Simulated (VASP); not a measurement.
# IrPt3 (Fm-3m) in VASP: notebook, part 2 of 2

VASP 6.6.1. Earlier steps stand in the parts before.

## 4. Single point, LDA

This run uses another cell than the first one, of 27.11 Å³/atom, 1.834 times its volume.

File INCAR:

```
SYSTEM = IrPt3
PREC = Accurate ; ENCUT = 520
EDIFF = 1E-7 ; ISMEAR = -1
SIGMA = 0.1 ; LREAL = .False.
LASPH = .True. ; NELM = 100
ALGO = Fast ; ISIF = 2
LWAVE = .False. ; LCHARG = .True.
GGA = CA ; LELF = .True.
LVHAR = .True. ; NBANDS = 28
```

File KPOINTS:

```
regular mesh
0
Gamma
  5 5 5
  0 0 0
```

File POSCAR:

```
IrPt3
1.0
    4.7687571859      0.0000000000      0.0000000000
    0.0000000000      4.7687571859      0.0000000000
    0.0000000000      0.0000000000      4.7687571859
Ir Pt
1 3
Direct
    0.0000000000      0.0000000000      0.0000000000
    0.5000000000      0.0000000000      0.0000000000
    0.0000000000      0.0000000000      0.5000000000
    0.0000000000      0.5000000000      0.0000000000
```

Potentials or basis: VASP PAW LDA potentials, release 64 (Ir, Pt).

Started as:

```
cat potpaw_LDA.64/Ir/POTCAR potpaw_LDA.64/Pt/POTCAR > POTCAR
mpirun -np 1 vasp_std > vasp.out
```

OUTCAR:

```text
SYSTEM = IrPt3
   PREC = Accurate
   ENCUT = 520
   EDIFF = 1E-7
   ISMEAR = -1
   LREAL = .False.
   LASPH = .True.
   NELM = 100
   ISIF = 2
   GGA = CA

 ion  position               nearest neighbor table
   1  0.000  0.000  0.000-   2 2.38   3 2.38   4 2.38   3 2.38   4 2.38   2 2.38
   2  0.500  0.000  0.000-   1 2.38   1 2.38   4 3.37   3 3.37   4 3.37   3 3.37   3 3.37   4 3.37
                             3 3.37   4 3.37
   3  0.000  0.000  0.500-   1 2.38   1 2.38   4 3.37   2 3.37   2 3.37   4 3.37   4 3.37   4 3.37
                             2 3.37   2 3.37
   4  0.000  0.500  0.000-   1 2.38   1 2.38   3 3.37   3 3.37   2 3.37   2 3.37   3 3.37   3 3.37
                             2 3.37   2 3.37

  LATTYP: Found a simple cubic cell.
 ALAT       =     4.7687571859

  Lattice vectors:

 A1 = (   4.7687571859,   0.0000000000,   0.0000000000)
 A2 = (   0.0000000000,   4.7687571859,   0.0000000000)
 A3 = (   0.0000000000,   0.0000000000,   4.7687571859)

Analysis of symmetry for initial positions (statically):
=====================================================================
 Subroutine PRICEL returns:
 Original cell was already a primitive cell.

 Routine SETGRP: Setting up the symmetry group for a
 simple cubic supercell.

 Subroutine GETGRP returns: Found 48 space group operations
 (whereof 48 operations were pure point group operations)
 out of a pool of 48 trial point group operations.

The static configuration has the point symmetry O_h .

Analysis of symmetry for dynamics (positions and initial velocities):
=====================================================================
 Subroutine PRICEL returns:
 Original cell was already a primitive cell.

 Routine SETGRP: Setting up the symmetry group for a
 simple cubic supercell.

[... 109 lines left out ...]
   EFERMI_NEDOS =   21; number of points for ismear=-14 and -15
   IALGO  =     68    algorithm
   IMIX   =      4    mixing-type and parameters
     AMIX     =   0.40;   BMIX     =  1.00
     AMIX_MAG =   1.60;   BMIX_MAG =  1.00
  volume/ion in A,a.u.               =      27.11       182.96
  Fermi-wavevector in a.u.,A,eV,Ry     =   1.164192  2.200003 18.440551  1.355342
  Thomas-Fermi vector in A             =   2.300733
   LORBIT       =      0    0 simple, 1 ext, 2 COOP (PROOUT), +10 PAW based schemes
   GGA     = CA    functional components
   LHFCALC =     F    Hartree Fock is set to
   AEXX    =    0.0000 exact exchange contribution
   IVDW    =     0    specifies the selected vdW correction
   LEPSILON=     F    determine dielectric tensor
   LRPA    =     F    only Hartree local field effects (RPA)
 non-spin polarized calculation
 RMM-DIIS sequential band-by-band and
  energy-cutoff  :      520.00
  volume of cell :      108.45
 maximum number of plane-waves:      2945
 NGX is ok and might be reduce to    36
   NGX = 17   NGY = 17   NGZ = 17

 number of electron      39.0000010 magnetization

 Free energy of the ion-electron system (eV)
  ---------------------------------------------------
  entropy T*S    EENTRO =        -0.23694589
  ext. energy  EPLUGINS =         0.00000000
  ---------------------------------------------------
  free energy    TOTEN  =       -24.48576397 eV

  energy without entropy =      -24.24881809  energy(sigma->0) =      -24.36729103

 E-fermi :   3.1116     XC(G=0):  -9.8926

 val. band max:        3.0779260947   @ k =   0.4000   0.2000   0.0000
 cond. band min:       3.1129965589   @ k =   0.4000   0.4000   0.0000
 fundamental gap:      0.0350704642
 Fermi energy:         3.1116249130

 k-point     1 :       0.0000    0.0000    0.0000
  band No.  band energies     occupation
      1      -5.0251      2.00000
      2      -4.0544      2.00000
      3      -4.0544      2.00000
      4      -2.9751      2.00000
      5      -2.9751      2.00000
      6      -2.9751      2.00000
[... 299 lines left out ...]
     27       7.0384      0.00000
     28      11.0227      0.00000

------------------------ aborting loop because EDIFF is reached ----------------------------------------

  FORCE on cell =-STRESS in cart. coord.  units (eV):
  Direction    XX          YY          ZZ          XY          YZ          ZX
  --------------------------------------------------------------------------------------
  -------------------------------------------------------------------------------------
  Total        0.2099380      0.2099380      0.2099380      0.0000000     -0.0000000      0.0000000
  in kB        3.1016017      3.1016017      3.1016017      0.0000000     -0.0000000      0.0000000
  external PRESSURE =       3.1016017 kB  Pullay stress =       0.0000000 kB

 VOLUME and BASIS-vectors are now :
 -----------------------------------------------------------------------------
  energy-cutoff  :      520.00
  volume of cell :      108.45
      direct lattice vectors                 reciprocal lattice vectors
     4.768757186  0.000000000  0.000000000     0.209698242  0.000000000  0.000000000
     0.000000000  4.768757186  0.000000000     0.000000000  0.209698242  0.000000000
     0.000000000  0.000000000  4.768757186     0.000000000  0.000000000  0.209698242

 POSITION                                       TOTAL-FORCE (eV/Angst)
 -----------------------------------------------------------------------------------
      0.00000      0.00000      0.00000         0.000000      0.000000      0.000000
      2.38438      0.00000      0.00000         0.000000      0.000000      0.000000
      0.00000      0.00000      2.38438         0.000000      0.000000      0.000000
      0.00000      2.38438      0.00000         0.000000      0.000000      0.000000
 -----------------------------------------------------------------------------------
    total drift:                                0.000000      0.000000     -0.000000

  FREE ENERGIE OF THE ION-ELECTRON SYSTEM (eV)
  ---------------------------------------------------
  free  energy   TOTEN  =       -24.4857639709 eV

  energy  without entropy=      -24.2488180855  energy(sigma->0) =      -24.36729103
```

OSZICAR:

```text
N       E                     dE             d eps       ncg     rms          rms(c)
DAV:   1     0.263691759644E+03    0.26369E+03   -0.17264E+04   560   0.123E+03
DAV:   2    -0.100032343952E+02   -0.27369E+03   -0.25370E+03   588   0.284E+02
DAV:   3    -0.259498716992E+02   -0.15947E+02   -0.14955E+02   664   0.700E+01
DAV:   4    -0.263561184254E+02   -0.40625E+00   -0.40241E+00   636   0.109E+01
DAV:   5    -0.263648552879E+02   -0.87369E-02   -0.87353E-02   656   0.184E+00    0.216E+01
RMM:   6    -0.252074482750E+02    0.11574E+01   -0.49784E+00   581   0.152E+01    0.139E+01
RMM:   7    -0.247545424700E+02    0.45291E+00   -0.20581E+00   564   0.118E+01    0.803E+00
RMM:   8    -0.245120085122E+02    0.24253E+00   -0.50983E-01   603   0.596E+00    0.254E+00
RMM:   9    -0.244877525746E+02    0.24256E-01   -0.84829E-02   585   0.253E+00    0.708E-01
RMM:  10    -0.244870666666E+02    0.68591E-03   -0.34580E-02   618   0.117E+00    0.335E-01
RMM:  11    -0.244856011210E+02    0.14655E-02   -0.66071E-03   614   0.686E-01    0.101E-01
RMM:  12    -0.244857564851E+02   -0.15536E-03   -0.24684E-03   711   0.245E-01    0.653E-02
RMM:  13    -0.244857707548E+02   -0.14270E-04   -0.25093E-04   683   0.899E-02    0.464E-02
RMM:  14    -0.244857645445E+02    0.62103E-05   -0.56999E-05   629   0.444E-02    0.369E-02
RMM:  15    -0.244857635403E+02    0.10042E-05   -0.11179E-05   622   0.263E-02    0.923E-03
RMM:  16    -0.244857638934E+02   -0.35313E-06   -0.35966E-06   648   0.961E-03    0.897E-03
RMM:  17    -0.244857639709E+02   -0.77505E-07   -0.48946E-07   470   0.463E-03
   1 F= -.24485764E+02 E0= -.24367291E+02  d E =-.236946E+00
```

Run time: 13 s. Hardware: 1 thread of Intel Xeon 6975P-C (Granite Rapids), shared host; peak memory 0.18 GiB.

What came out:

- Free energy: -24.4858 eV
- Pressure: 0.3 GPa
- Band gap on the k mesh: none (metal or under the smearing width)

## 5. Relaxation of cell and atoms, LDA

This run uses another cell than the first one, of 27.11 Å³/atom, 1.834 times its volume.

File INCAR:

```
PREC = Accurate
ENCUT = 600
EDIFF = 1E-6
ISMEAR = -1
SIGMA = 0.1
LREAL = F
LASPH = T
NELM = 100
ALGO = Fast
ISIF = 3
LWAVE = F
LCHARG = F
GGA = CA
IBRION = 2
NSW = 50
EDIFFG = -0.03
```

File KPOINTS:

```
Automatic mesh
0
Gamma
  5 5 5
```

POSCAR is that of step 4.

Potentials or basis: VASP PAW LDA potentials, release 64 (Ir, Pt).

Started as:

```
cat potpaw_LDA.64/Ir/POTCAR potpaw_LDA.64/Pt/POTCAR > POTCAR
mpirun -np 1 vasp_std > vasp.out
```

OUTCAR:

```text
PREC = Accurate
   ENCUT = 600
   EDIFF = 1E-6
   ISMEAR = -1
   LREAL = F
   LASPH = T
   NELM = 100
   ISIF = 3
   GGA = CA
   IBRION = 2
   NSW = 50
   EDIFFG = -0.03

 ion  position               nearest neighbor table
   1  0.000  0.000  0.000-   2 2.38   3 2.38   4 2.38   3 2.38   4 2.38   2 2.38
   2  0.500  0.000  0.000-   1 2.38   1 2.38   4 3.37   3 3.37   4 3.37   3 3.37   3 3.37   4 3.37
                             3 3.37   4 3.37
   3  0.000  0.000  0.500-   1 2.38   1 2.38   4 3.37   2 3.37   2 3.37   4 3.37   4 3.37   4 3.37
                             2 3.37   2 3.37
   4  0.000  0.500  0.000-   1 2.38   1 2.38   3 3.37   3 3.37   2 3.37   2 3.37   3 3.37   3 3.37
                             2 3.37   2 3.37

  LATTYP: Found a simple cubic cell.
 ALAT       =     4.7687571859

  Lattice vectors:

[... 177 lines left out ...]
  -------------------------------------------------------------------------------------
  Total        0.2189684      0.2189684      0.2189684     -0.0000000      0.0000000      0.0000000
  in kB        3.2350157      3.2350157      3.2350157     -0.0000000      0.0000000      0.0000000
  external PRESSURE =       3.2350157 kB  Pullay stress =       0.0000000 kB
[... 63 lines left out ...]
--------------------------------------- Ionic step        3  -------------------------------------------

 number of electron      39.0000007 magnetization

 Free energy of the ion-electron system (eV)
  ---------------------------------------------------
  entropy T*S    EENTRO =        -0.23797188
  ext. energy  EPLUGINS =         0.00000000
  ---------------------------------------------------
  free energy    TOTEN  =       -24.48597350 eV

  energy without entropy =      -24.24800162  energy(sigma->0) =      -24.36698756

 E-fermi :   3.0786     XC(G=0):  -9.8781

 val. band max:        3.0452873021   @ k =   0.4000   0.2000   0.0000
 cond. band min:       3.0806101105   @ k =   0.4000   0.4000   0.0000
 fundamental gap:      0.0353228084
 Fermi energy:         3.0785630085

 k-point     1 :       0.0000    0.0000    0.0000
  band No.  band energies     occupation
      1      -5.0350      2.00000
      2      -4.0595      2.00000
      3      -4.0595      2.00000
      4      -2.9804      2.00000
      5      -2.9804      2.00000
      6      -2.9804      2.00000
[... 280 lines left out ...]
  FREE ENERGIE OF THE ION-ELECTRON SYSTEM (eV)
  ---------------------------------------------------
  free  energy   TOTEN  =       -24.4859734951 eV

  energy  without entropy=      -24.2480016171  energy(sigma->0) =      -24.36698756

 reached required accuracy - stopping structural energy minimisation
```

OSZICAR:

```text
N       E                     dE             d eps       ncg     rms          rms(c)
DAV:   1     0.300737099784E+03    0.30074E+03   -0.19151E+04   460   0.168E+03
DAV:   2    -0.533256188991E+00   -0.30127E+03   -0.28937E+03   490   0.357E+02
DAV:   3    -0.251977048934E+02   -0.24664E+02   -0.23803E+02   698   0.838E+01
[... 36 lines left out ...]
RMM:   4    -0.244859439220E+02    0.30935E-03   -0.23547E-03   483   0.415E-01    0.146E-01
RMM:   5    -0.244859726469E+02   -0.28725E-04   -0.64600E-04   463   0.206E-01    0.316E-02
RMM:   6    -0.244859692513E+02    0.33957E-05   -0.22557E-04   506   0.888E-02    0.972E-03
RMM:   7    -0.244859725774E+02   -0.33262E-05   -0.41018E-05   518   0.379E-02    0.911E-03
RMM:   8    -0.244859734951E+02   -0.91767E-06   -0.79300E-06   351   0.145E-02
   3 F= -.24485973E+02 E0= -.24366988E+02  d E =-.346003E-03
```

It took 36 s on 1 thread of Intel Xeon 6975P-C (Granite Rapids), shared host; peak memory 0.21 GiB.

What came out:

```
Free energy                            : -24.4860 eV
Relaxed volume                         : 27.19 Å³/atom
Relaxed cell                           : a = 4.774 Å, b = 4.774 Å, c = 4.774 Å, α = 90.00°, β = 90.00°, γ = 90.00°
Space group after relaxing (to 0.05 Å) : Pm-3m (No. 221)
Energy gained by relaxing              : 0.1 meV/atom
Ionic steps                            : 3
Pressure after relaxing                : 0.0 GPa
Band gap on the k mesh                 : none (metal or under the smearing width)
```

The path:
| step | energy change (eV) | largest force (eV/Å) | pressure (GPa) | volume (Å³) |
| --- | --- | --- | --- | --- |
| 1 | 0.0000 | 0.0000 | 0.32 | 108.45 |
| 2 | 0.0006 | 0.0000 | -0.55 | 109.31 |
| 3 | -0.0003 | 0.0000 | 0.04 | 108.77 |

Final structure:
```yaml
crystal:
  lattice:
    - [4.77356, 0.00000, 0.00000]
    - [0.00000, 4.77356, 0.00000]
    - [0.00000, 0.00000, 4.77356]
  atoms:
    - { symbol: Ir, position: [0.00000, 0.00000, 0.00000] }
    - { symbol: Pt, position: [0.50000, 0.00000, 0.00000] }
    - { symbol: Pt, position: [0.00000, 0.00000, 0.50000] }
    - { symbol: Pt, position: [0.00000, 0.50000, 0.00000] }
```

Levels at points of the mesh, in eV from the Fermi level:
```
           k point  band 15  band 16  band 17  band 18  band 19  band 20  band 21  band 22  band 23
(0.00, 0.00, 0.00)    -1.26    -0.57     0.80     0.80     0.82     0.82     0.82     1.86     1.86
```

## 6. The runs side by side

```tsv
task	cell	k mesh	cutoff (eV)	gap on the mesh (eV)	pressure (GPa)	relaxed volume (Å³/atom)
single point	Fm-3m, 14.78 Å³/atom	6 × 6 × 6	520	none	1.1	-
relaxation of cell and atoms	relaxed	6 × 6 × 6	600	none	0.0	14.84
single point	Pm-3m, 27.11 Å³/atom	5 × 5 × 5	520	none	0.3	-
relaxation of cell and atoms	relaxed	5 × 5 × 5	600	none	0.0	27.19
```

Alike in all rows: level LDA; potentials or basis VASP PAW LDA potentials, release 64 (Ir, Pt); no spin polarisation; smearing fermi-dirac 0.1 eV.

Absolute energies hang on the potentials; compare differences alone.

The «fundamental gap» in VASP's log is the distance between the sampled levels on either side of the Fermi energy, which even a metal has on a finite mesh.

Refining the calculation:

There is a warning in the output of one of the VASP runs behind these results (IrPt3, LDA, 5×5×5 mesh):

```
Your highest band is occupied at some k-points! Unless you are
performing a calculation for an insulator or semiconductor, without
unoccupied bands, you have included TOO FEW BANDS!! Please increase
the parameter NBANDS in file INCAR to ensure that the highest band
is unoccupied at all k-points. It is always recommended to include
a few unoccupied bands to accelerate the convergence of
molecular-dynamics runs (even for insulators or semiconductors),
since the presence of unoccupied bands improves wavefunction
prediction and helps to suppress 'band-crossings'.
```

With 23 bands the highest one wasn't always empty. A run without an empty band can't tell whether further states should be occupied, and if they should, its results are off.

The run was repeated with this line in the INCAR, all else as before:

```
NBANDS = 33
```

The warning no longer appears.

|  | first run | second run |
| --- | --- | --- |
| energy per atom, σ → 0 (eV) | -6.0917 | -6.0917 |
| relaxed volume per atom (Å³) | 27.19 | 27.20 |
| relaxed length of the first cell vector (Å) | 4.774 | 4.774 |

Here the values hardly move, which could only be known by checking.

Both runs used VASP 6.6.1, the later one in a build with local bug fixes. The second took 52 s on one core of an Intel Xeon 6975P-C, on a shared host.
